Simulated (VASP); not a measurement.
# A VASP study of CdSe (Cadmoselite) (LDA): structure first, properties next, part 2 of 2

How well does LDA reproduce what experiment finds for CdSe (Cadmoselite)? The cell is relaxed first, and properties follow on it. The start is a cell from a database of measured crystal structures.

VASP 6.6.1, plane waves and PAW; the level of theory is named at each step.

So far, gap on the k-mesh (eV): step 2 (relaxing cell and atoms (LDA)) 0.487; step 3 (second relaxation) 0.490; step 6 (density of states (LDA)) 0.491; step 7 (vibrations at Γ (LDA)) 0.490. The relaxed cell has a = 4.250, c = 6.942 Å (conventional setting).

The database entry behind the starting cell differs from later determinations by our own check (inner coordinate of an old entry), so it need not match the best structure at ambient conditions.

## 8. Independent-particle dielectric function (LDA)

LOPTICS sums transitions from filled to empty bands. The mesh is finer than in the run before. NBANDS is raised for it.

INCAR

```
SYSTEM = CdSe
PREC = Accurate
ENCUT = 400
EDIFF = 1E-06
NELM = 100
ISMEAR = 0
SIGMA = 0.05
LREAL = .FALSE.
ALGO = Normal
GGA = CA
NBANDS = 50
LORBIT = 11
LWAVE = .FALSE.
LCHARG = .FALSE.
KPAR = 4
LOPTICS = .TRUE.
NEDOS = 1500
CSHIFT = 0.1
```

POSCAR

```
CdSe
1.0
    4.2498100725      0.0000000000      0.0000000000
   -2.1249050362      3.6804434841      0.0000000000
    0.0000000000      0.0000000000      6.9423871067
Cd Se
2 2
Direct
    0.3333333333      0.6666666667      0.0048321172
    0.6666666667      0.3333333333      0.5048321172
    0.3333333333      0.6666666667      0.3801678828
    0.6666666667      0.3333333333      0.8801678828
```

KPOINTS

```
Automatic mesh
0
Gamma
9 9 5
0 0 0
```

The projector-augmented-wave data sets are Cd and Se (LDA family, release 64).

The run is started by

```sh
> mpirun -np 4 vasp_std
```

Wall time 12 s (4 MPI ranks of Intel Xeon 6975P-C (Granite Rapids), shared host); peak memory 1.2 GiB.

With so small a gap the low-energy part of the spectrum hangs on the few k-points near the gap and is not converged. These are independent-particle spectra without excitons or local fields, and fine structure depends on the mesh and on CSHIFT.

This step gave:

```yaml
bands: 50
irreducible_k_points: 36
fermi_energy: 1.325 eV
pressure: 0.03947 GPa
gap_on_the_k_mesh: 0.4917 eV
least_direct_gap_on_the_k_mesh: 0.4917 eV
```

The imaginary dielectric function has structure finer than the step of the table below, so its rows give means over 1 eV, whole bins alone (the curve runs from 0 to 25.0 eV). Peaks (eV: height): xx 0.5: 11.1, 1.5: 4.41, 2.9: 6.00, 3.7: 9.37, 4.6: 10.4, 5.1: 8.28, 5.9: 10.6; zz 0.5: 9.88, 1.5: 5.45, 3.6: 9.70, 4.1: 13.1, 4.6: 12.3, 6.2: 9.76, 7.5: 7.49.

Imaginary dielectric function against photon energy; means over each step:

```tsv
photon energy (eV)	xx	zz
1	2.51	2.70
2	2.28	2.39
3	4.14	3.54
4	7.59	9.81
5	7.28	6.55
6	8.65	8.28
7	6.64	6.59
8	4.20	4.03
9	2.29	2.34
10	1.58	1.61
11	1.39	1.29
12	0.892	0.922
13	0.800	0.794
14	0.843	0.903
15	0.671	0.672
16	0.582	0.571
17	0.504	0.463
18	0.470	0.404
19	0.429	0.426
20	0.417	0.447
21	0.438	0.472
22	0.372	0.384
23	0.302	0.288
24	0.305	0.293
```

Real dielectric function against photon energy:

```tsv
photon energy (eV)	xx	zz
0	12.6	11.6
1	7.09	6.95
2	9.03	8.05
3	6.84	8.07
4	5.63	9.12
5	4.03	3.27
6	1.56	2.83
7	-2.10	-1.61
8	-2.88	-2.80
9	-1.82	-1.38
10	-1.07	-1.21
11	-0.896	-0.909
12	-0.512	-0.421
13	-0.119	-0.266
14	-0.0329	0.0275
15	0.0566	-0.0356
16	0.0643	-0.0219
17	0.305	0.288
18	0.255	0.294
19	0.426	0.420
20	0.402	0.435
21	0.434	0.430
22	0.411	0.374
23	0.443	0.434
24	0.451	0.460
```

The mean of ε2 over directions passes 5 % of its top at 0.18 eV, against a least direct gap of 0.49 eV on this mesh; what lies under the gap is the tail of the broadening by CSHIFT.

## 9. Band structure (LDA + SOC)

This step: LDA, spin-orbit coupling; plane waves and PAW (Cd, Se) (VASP 6.6.1).

The mesh alone shows little of the dispersion and can miss band extrema, so KPOINTS_OPT adds a path through the symmetry points after the self-consistent cycle. Spin-orbit coupling needs spinors and the noncollinear program, where each band holds one electron.

INCAR

```
SYSTEM = CdSe
PREC = Accurate
ENCUT = 400
EDIFF = 1E-06
NELM = 100
ISMEAR = 0
SIGMA = 0.05
LREAL = .FALSE.
ALGO = Normal
GGA = CA
LNONCOLLINEAR = .TRUE.
MAGMOM = 0 0 0 0 0 0 0 0 0 0 0 0
NBANDS = 48
GGA_COMPAT = .FALSE.
LASPH = .TRUE.
LSORBIT = .TRUE.
LORBIT = 11
LWAVE = .FALSE.
LCHARG = .FALSE.
KPAR = 4
```

POSCAR is that of step 8.

KPOINTS

```
Automatic mesh
0
Gamma
5 5 3
0 0 0
```

KPOINTS_OPT

```
Line mode
16
Line-mode
Reciprocal
  0.00000000   0.00000000   0.00000000 GAMMA
  0.50000000   0.00000000   0.00000000 M

  0.50000000   0.00000000   0.00000000 M
  0.33333333   0.33333333   0.00000000 K

  0.33333333   0.33333333   0.00000000 K
  0.00000000   0.00000000   0.00000000 GAMMA

  0.00000000   0.00000000   0.00000000 GAMMA
  0.00000000   0.00000000   0.50000000 A

  0.00000000   0.00000000   0.50000000 A
  0.50000000   0.00000000   0.50000000 L

  0.50000000   0.00000000   0.50000000 L
  0.33333333   0.33333333   0.50000000 H

  0.33333333   0.33333333   0.50000000 H
  0.00000000   0.00000000   0.50000000 A

  0.50000000   0.00000000   0.50000000 L
  0.50000000   0.00000000   0.00000000 M

  0.33333333   0.33333333   0.00000000 K
  0.33333333   0.33333333   0.50000000 H
```

The run is started by

```sh
> mpirun -np 4 vasp_ncl
```

The job ended after 80 s (4 MPI ranks; peak memory 1.5 GiB; 4.7 min of CPU time).

LASPH is switched on together with spin-orbit coupling, so the change from the scalar run holds both.

This step gave:

```yaml
scf_cycles: 14
bands: 48
irreducible_k_points: 15
free_energy_toten: -13.60 eV
fermi_energy: 1.428 eV
pressure: 0.03448 GPa
least_gap_on_mesh_and_path: 0.3654 eV
least_direct_gap_on_mesh_and_path: 0.3654 eV
```

On-site spin-orbit energy by atom:

```tsv
atom	on-site spin-orbit energy (eV)
Cd1	-0.0622
Cd2	-0.0622
Se3	-0.0415
Se4	-0.0415
```

The electronic bands at the labelled points (eV, zero at the valence-band top; v1 is the highest filled band, c1 the lowest empty one):

```tsv
point	v4	v3	v2	v1	c1	c2	c3	c4
Γ	-0.04	-0.04	0.00	0.00	0.37	0.37	1.92	1.92
0.53 of the way	-0.83	-0.81	-0.55	-0.53	2.46	2.48	3.21	3.23
M	-1.62	-1.62	-0.93	-0.93	2.96	2.96	3.04	3.04
0.53 of the way	-1.83	-1.76	-1.55	-1.49	3.78	3.83	4.12	4.14
K	-2.20	-2.18	-1.92	-1.92	3.81	3.81	4.51	4.70
0.47 of the way	-1.06	-1.06	-0.86	-0.83	2.99	3.00	4.01	4.08
Γ	-0.04	-0.04	0.00	0.00	0.37	0.37	1.92	1.92
0.53 of the way	-0.39	-0.39	-0.15	-0.15	1.57	1.57	2.03	2.03
A	-0.44	-0.44	-0.44	-0.44	2.12	2.12	2.12	2.12
0.53 of the way	-1.16	-1.16	-1.15	-1.15	3.08	3.08	3.10	3.10
L	-1.52	-1.52	-1.52	-1.52	2.62	2.62	2.62	2.62
0.47 of the way	-1.46	-1.46	-1.39	-1.39	3.09	3.09	3.16	3.16
H	-1.39	-1.39	-1.33	-1.33	3.47	3.47	3.54	3.54
0.53 of the way	-1.40	-1.40	-1.33	-1.33	3.44	3.44	3.52	3.52
A	-0.44	-0.44	-0.44	-0.44	2.12	2.12	2.12	2.12
jump to L	-1.52	-1.52	-1.52	-1.52	2.62	2.62	2.62	2.62
0.47 of the way	-1.41	-1.41	-1.14	-1.14	2.45	2.45	3.05	3.05
M	-1.62	-1.62	-0.93	-0.93	2.96	2.96	3.04	3.04
jump to K	-2.20	-2.18	-1.92	-1.92	3.81	3.81	4.51	4.70
0.47 of the way	-1.84	-1.83	-1.77	-1.77	4.06	4.17	4.20	4.20
H	-1.39	-1.39	-1.33	-1.33	3.47	3.47	3.54	3.54
```

Of the projections kept (Cd, Se), the largest for each band there; the rest of the weight can lie on other orbitals:

```tsv
point	v4	v3	v2	v1	c1	c2	c3	c4
Γ	Se 0.81	Se 0.81	Se 0.81	Se 0.81	Cd 0.56	Cd 0.56	Cd 0.66	Cd 0.66
M	Se 0.74	Se 0.74	Se 0.79	Se 0.79	Cd 0.57	Cd 0.57	Cd 0.63	Cd 0.63
K	Se 0.73	Se 0.73	Se 0.74	Se 0.74	Cd 0.64	Cd 0.64	Se 0.57	Se 0.59
Γ	Se 0.81	Se 0.81	Se 0.81	Se 0.81	Cd 0.56	Cd 0.56	Cd 0.66	Cd 0.66
A	Se 0.80	Se 0.80	Se 0.80	Se 0.80	Cd 0.52	Cd 0.52	Cd 0.52	Cd 0.52
L	Se 0.77	Se 0.77	Se 0.77	Se 0.77	Cd 0.63	Cd 0.63	Cd 0.63	Cd 0.63
```

The gap moves by -0.12 eV against LDA, which ran on another mesh.

## 10. A semilocal run for the hybrid's start

This step: LDA; plane waves and PAW (Cd, Se) (VASP 6.6.1).

A hybrid converges badly from random orbitals, so a cheap semilocal run writes a WAVECAR on the same mesh first.

INCAR

```
SYSTEM = CdSe
PREC = Accurate
ENCUT = 400
EDIFF = 1E-05
NELM = 100
ISMEAR = 0
SIGMA = 0.05
LREAL = .FALSE.
ALGO = Normal
GGA = CA
NBANDS = 24
LORBIT = 11
LWAVE = .TRUE.
LCHARG = .FALSE.
KPAR = 4
```

POSCAR is that of step 9.

KPOINTS

```
Automatic mesh
0
Gamma
4 4 2
0 0 0
```

The run is started by

```sh
> mpirun -np 4 vasp_std
```

Wall time 2.4 s (4 MPI ranks); peak memory 0.59 GiB; 6.9 s of CPU time.

This step gave:

- SCF cycles: 12
- bands: 24
- irreducible k-points: 8
- free energy (TOTEN): -13.45 eV
- Fermi energy: 1.366 eV
- pressure: 0.1413 GPa
- gap on the k-mesh: 0.4799 eV
- least direct gap on the k-mesh: 0.4799 eV

The run ends at a pressure of 0.14 GPa, with forces up to 0.016 eV/Å.

## 11. Bands along the symmetry lines (HSE06)

This step: HSE06; plane waves and PAW (Cd, Se) (VASP 6.6.1).

HSE06 mixes in a quarter of exact exchange at short range, at far higher cost; in semiconductors this cures much of the gap error, while metals seldom gain.

INCAR

```
SYSTEM = CdSe
PREC = Accurate
ENCUT = 400
EDIFF = 1E-06
NELM = 100
ISMEAR = 0
SIGMA = 0.05
LREAL = .FALSE.
ALGO = Normal
LHFCALC = .TRUE.
AEXX = 0.25
GGA = PE
HFSCREEN = 0.2
LASPH = .TRUE.
NBANDS = 24
PRECFOCK = Fast
LORBIT = 11
LWAVE = .FALSE.
LCHARG = .FALSE.
KPAR = 4
```

POSCAR is that of step 10.

KPOINTS is that of step 10.

KPOINTS_OPT, as its differences from that of step 9:

```diff
@@ -1,3 +1,3 @@
 Line mode
-16
+6
 Line-mode
```

The run starts from files that an earlier step left in the folder.

The run is started by

```sh
> mpirun -np 4 vasp_std
```

Run time: 4.1 min. Hardware: 4 MPI ranks; peak memory 1.2 GiB.

The k-mesh is coarse for exact exchange; levels may shift by about 0.1 eV on a finer one. The PAW data sets were made with LDA, a small mismatch for this functional.

Numbers from this step:

| Property | Result |
| --- | --- |
| SCF cycles | 10 |
| free energy (TOTEN) | -13.63 eV |
| Fermi energy | 1.035 eV |
| least gap on mesh and path | 1.733 eV |
| least direct gap on mesh and path | 1.733 eV |

The electronic bands at the labelled points (eV, zero at the valence-band top; v1 is the highest filled band, c1 the lowest empty one):

```tsv
point	v4	v3	v2	v1	c1	c2	c3	c4
Γ	-0.87	-0.06	0.00	0.00	1.73	3.27	6.94	6.94
0.60 of the way	-2.72	-1.73	-0.80	-0.57	3.97	4.51	6.15	6.95
M	-3.01	-2.11	-1.51	-0.86	4.29	4.34	5.66	7.49
0.60 of the way	-3.13	-2.49	-1.74	-1.58	5.18	5.47	5.71	7.41
K	-3.46	-2.14	-2.14	-1.92	4.99	6.15	6.15	8.06
0.40 of the way	-2.94	-2.29	-1.09	-0.99	4.68	5.68	5.91	6.27
Γ	-0.87	-0.06	0.00	0.00	1.73	3.27	6.94	6.94
0.60 of the way	-0.71	-0.71	-0.19	-0.19	2.96	3.41	6.72	7.07
A	-0.46	-0.46	-0.46	-0.46	3.47	3.47	6.98	7.01
0.60 of the way	-1.61	-1.61	-1.19	-1.19	4.33	4.33	6.11	6.11
L	-1.54	-1.54	-1.53	-1.53	3.91	3.91	5.87	5.87
0.40 of the way	-2.07	-2.07	-1.37	-1.37	4.34	4.34	6.19	6.19
H	-2.77	-2.77	-1.28	-1.28	4.86	4.86	6.75	6.75
0.40 of the way	-1.83	-1.83	-1.44	-1.44	4.84	4.84	6.32	6.32
A	-0.46	-0.46	-0.46	-0.46	3.47	3.47	6.98	7.09
jump to L	-1.54	-1.54	-1.53	-1.53	3.91	3.91	5.87	5.87
0.40 of the way	-2.26	-1.88	-1.27	-1.15	3.71	4.33	6.07	6.25
M	-3.01	-2.11	-1.51	-0.86	4.29	4.34	5.66	7.49
jump to K	-3.46	-2.14	-2.14	-1.92	4.99	6.15	6.15	8.07
0.40 of the way	-3.34	-2.10	-1.83	-1.83	5.33	5.70	5.70	7.76
H	-2.77	-2.77	-1.28	-1.28	4.86	4.86	6.75	6.75
```

Of the projections kept (Cd, Se), the largest for each band there; the rest of the weight can lie on other orbitals:

```tsv
point	v4	v3	v2	v1	c1	c2	c3	c4
Γ	Se 0.80	Se 0.82	Se 0.82	Se 0.82	Cd 0.55	Cd 0.67	Cd 0.74	Cd 0.74
M	Se 0.74	Se 0.80	Se 0.77	Se 0.80	Cd 0.70	Cd 0.54	Se 0.58	Se 0.61
K	Se 0.78	Se 0.76	Se 0.76	Se 0.76	Cd 0.63	Se 0.55	Se 0.55	Se 0.78
Γ	Se 0.80	Se 0.82	Se 0.82	Se 0.82	Cd 0.55	Cd 0.67	Cd 0.74	Cd 0.74
A	Se 0.81	Se 0.81	Se 0.81	Se 0.81	Cd 0.54	Cd 0.54	Se 0.59	Se 0.58
L	Se 0.78	Se 0.78	Se 0.80	Se 0.80	Cd 0.64	Cd 0.64	Cd 0.64	Cd 0.64
```

The gap moves by +1.24 eV against LDA, which ran on another mesh.

## 12. Band structure (TB-mBJ)

This step: TB-mBJ; plane waves and PAW (Cd, Se) (VASP 6.6.1).

Levels along the symmetry lines show where the bands peak and cross; KPOINTS_OPT computes them in the converged potential. TB-mBJ is a local potential fitted to gaps: it costs far less than a hybrid but gives no energy.

INCAR

```
SYSTEM = CdSe
PREC = Accurate
ENCUT = 400
EDIFF = 1E-06
NELM = 150
ISMEAR = 0
SIGMA = 0.05
LREAL = .FALSE.
ALGO = Normal
METAGGA = MBJ
LASPH = .TRUE.
NBANDS = 32
LORBIT = 11
LWAVE = .FALSE.
LCHARG = .FALSE.
KPAR = 4
```

POSCAR is that of step 11.

KPOINTS

```
Automatic mesh
0
Gamma
6 6 4
0 0 0
```

KPOINTS_OPT, as its differences from that of step 11:

```diff
@@ -1,3 +1,3 @@
 Line mode
-6
+16
 Line-mode
```

The run is started by

```sh
> mpirun -np 4 vasp_std
```

Wall time 52 s (4 MPI ranks); peak memory 0.95 GiB; 3 min of CPU time.

This functional is a potential without an energy, so its energies, forces and stress mean nothing and are not read.

This step gave:

```
SCF cycles                        : 48
bands                             : 32
irreducible k-points              : 21
Fermi energy                      : 1.872 eV
least gap on mesh and path        : 2.103 eV
least direct gap on mesh and path : 2.103 eV
```

Electronic bands along the path, in eV, zero at the valence-band top; v1 is the highest filled band, c1 the lowest empty one:

```tsv
point	v4	v3	v2	v1	c1	c2	c3	c4
Γ	-0.72	-0.05	0.00	0.00	2.10	3.39	6.74	6.74
0.53 of the way	-1.97	-1.35	-0.54	-0.40	3.81	4.51	6.08	6.76
M	-2.51	-1.77	-1.23	-0.72	4.29	4.31	5.59	7.19
0.53 of the way	-2.54	-2.08	-1.39	-1.22	5.00	5.27	5.37	7.21
K	-2.88	-1.77	-1.77	-1.58	5.08	5.74	5.74	7.89
0.47 of the way	-2.38	-1.67	-0.73	-0.67	4.28	5.20	6.10	6.14
Γ	-0.72	-0.05	0.00	0.00	2.10	3.39	6.74	6.74
0.53 of the way	-0.61	-0.61	-0.13	-0.13	2.96	3.50	6.59	6.81
A	-0.37	-0.37	-0.37	-0.37	3.56	3.56	6.81	6.81
0.53 of the way	-1.30	-1.30	-0.90	-0.90	4.44	4.44	5.91	5.91
L	-1.29	-1.29	-1.28	-1.28	4.01	4.01	5.68	5.68
0.47 of the way	-1.81	-1.81	-1.14	-1.14	4.45	4.45	6.08	6.08
H	-2.29	-2.29	-1.08	-1.08	4.78	4.78	6.69	6.69
0.53 of the way	-1.28	-1.28	-1.05	-1.05	4.77	4.77	5.88	5.88
A	-0.37	-0.37	-0.37	-0.37	3.56	3.56	6.81	6.81
jump to L	-1.29	-1.29	-1.28	-1.28	4.01	4.01	5.68	5.68
0.47 of the way	-1.99	-1.61	-1.07	-0.91	3.85	4.37	6.01	6.03
M	-2.51	-1.77	-1.23	-0.72	4.29	4.31	5.59	7.19
jump to K	-2.88	-1.77	-1.77	-1.58	5.08	5.74	5.74	7.89
0.47 of the way	-2.73	-1.78	-1.45	-1.45	5.32	5.32	5.49	7.36
H	-2.29	-2.29	-1.08	-1.08	4.78	4.78	6.69	6.69
```

Of the projections kept (Cd, Se), the largest for each band there; the rest of the weight can lie on other orbitals:

```tsv
point	v4	v3	v2	v1	c1	c2	c3	c4
Γ	Se 0.81	Se 0.82	Se 0.82	Se 0.82	Cd 0.55	Cd 0.66	Cd 0.71	Cd 0.71
M	Se 0.76	Se 0.81	Se 0.78	Se 0.81	Cd 0.54	Cd 0.68	Se 0.56	Se 0.60
K	Se 0.80	Se 0.78	Se 0.78	Se 0.77	Cd 0.61	Se 0.54	Se 0.54	Se 0.68
Γ	Se 0.81	Se 0.82	Se 0.82	Se 0.82	Cd 0.55	Cd 0.66	Cd 0.71	Cd 0.71
A	Se 0.81	Se 0.81	Se 0.81	Se 0.81	Cd 0.54	Cd 0.54	Se 0.59	Se 0.59
L	Se 0.80	Se 0.80	Se 0.80	Se 0.80	Cd 0.63	Cd 0.63	Cd 0.62	Cd 0.62
```

The gap moves by +1.61 eV against LDA.

## 13. Results

```json
{
 "relaxed volume": "27.15 Å³/atom",
 "relaxed conventional cell a, b, c": "4.250, 4.250, 6.942 Å; angles 90.0, 90.0, 120.0°",
 "space group after relaxing, within 0.02 Å": "P6_3mc (No. 186)",
 "band gap": "0.490 eV, direct",
 "gap among the points of the DOS mesh alone, an upper bound": "0.491 eV",
 "highest zone-centre mode": "195 cm⁻¹",
 "strongest peak of ε2, mean over directions": "4.61 eV",
 "band gap (LDA + SOC)": "0.365 eV, direct",
 "band gap (HSE06)": "1.73 eV, direct",
 "band gap (TB-mBJ)": "2.10 eV, direct"
}
```

**Reading.** With LDA, CdSe (Cadmoselite) relaxes to 27.15 Å³/atom in space group P6_3mc (held by the symmetry of the run) and has a direct gap of 0.490 eV (1.73 eV with HSE06). Against the listed cell the volume lies -3.4 % (a -1.2 %, c -1.1 %). Vibrations at Γ (LDA): The highest mode in this list at Γ, 194.6 cm⁻¹, is mostly motion of Se (84 % of the kinetic energy). Band structure (LDA + SOC): On this path the gap is direct, 0.37 eV, with the valence top at Γ and the conduction bottom at Γ. Bands along the symmetry lines (HSE06): The path shows a direct gap of 1.73 eV (valence top at Γ, conduction bottom at Γ). Band structure (TB-mBJ): On this path the gap is direct, 2.10 eV, with the valence top at Γ and the conduction bottom at Γ. The other levels ran on the cell relaxed with LDA, and without spin-orbit coupling unless named. LASPH was switched on together with spin-orbit coupling, so shifts put down to the coupling hold both changes. Semilocal functionals usually underestimate gaps. Modes at Γ alone can't show that the crystal is stable at other wave vectors, and the LO-TO splitting is not included. No search among competing phases was made, and a listed structure need not be the one stable at ambient conditions. All values are for a static lattice at zero temperature.

Computed beside measured:

| quantity | measured | LDA |
| --- | --- | --- |
| lattice constant a (Å) | 4.2996 | 4.250 (-1.2 %) |
| lattice constant c (Å) | 7.0113 | 6.942 (-1.0 %) |

Measured values from arxiv:1211.7126 (2012).

Verdict: The lattice constant a is off by -1.2 %: fair agreement. The lattice constant c is off by -1.0 %: fair agreement. The grades are ours: good and fair within 0.7 and 1.5 % for the lattice constant a and 0.8 and 2 % for the lattice constant c. For lattice constants the calculation has a static lattice, without zero-point motion or thermal expansion.

## Correction: empty bands that hadn't converged along the path

The band run of CdSe at HSE06 has 24 bands, only 6 of them empty. An iterative solver converges its highest bands last, so on the path of KPOINTS_OPT the upper empty ones can be left too high. It shows where a point of the path comes twice with unlike levels, or where levels that symmetry makes equal are split.

Below, "first run" is the band run of CdSe at HSE06. The reruns have more bands, so that the tabulated ones lie well below the top. Each hybrid run starts from fresh semilocal orbitals, whose time isn't counted. Changes from the first run's INCAR to the rerun's:

```diff
-NBANDS = 24
+NBANDS = 48
```

The runs side by side (c1 is the lowest empty band, counted from the valence top; where the path meets a point more than once, the visit that was furthest off is given):

| run | bands | level c4 at A (eV) | level c3 at A (eV) | level c3 at Γ (eV) | wall time |
| --- | --- | --- | --- | --- | --- |
| first run | 24 | 7.09 | 7.00 | 6.94 | 4.1 min on 4 ranks |
| the same again | 24 | 7.09 | 7.00 | 6.94 | 6.9 min on 4 ranks |
| test | 32 | 6.98 | 6.98 | 6.94 | 9.3 min on 4 ranks |
| rerun | 48 | 6.98 | 6.98 | 6.94 | 17 min on 4 ranks |

The last two rows agree within 0.01 eV, so the tabulated values have converged to about that. The first run was on 4 MPI ranks of Intel Xeon 6975P-C (Granite Rapids), shared host. The later ones used another build of VASP 6.6.1, on AMD EPYC (Zen 4) in virtual machines on shared hosts.

The level c4 at A goes from 7.09 to 6.98 eV and the level c3 at A goes from 7.00 to 6.98 eV. Over the whole path, the first run's four lowest empty bands were off by up to 1, 0, 23 and 112 meV, from c1 to c4. The tabulated levels of this run are uncertain by as much. Its gap holds to within 0.001 eV.

[Lines on the potential files, build, host, timing and source positions are cut from VASP's logs without a mark.]

[Logs are printed without paths, hosts, clocks, repeated set-up lines and the standing remarks that a program may print on its own settings, such as how far it seeks lower states.]

[Hosts, paths, dates, database ids (printed as entryN), source tags and the programs' standing remarks are cut or masked in the printed files.]

[A measured line is paired with the nearest computed mode of its activity, which favours agreement.]

[In band tables of VASP the shares of atoms and orbitals are scaled to a sum of 1 inside the atoms' spheres.]
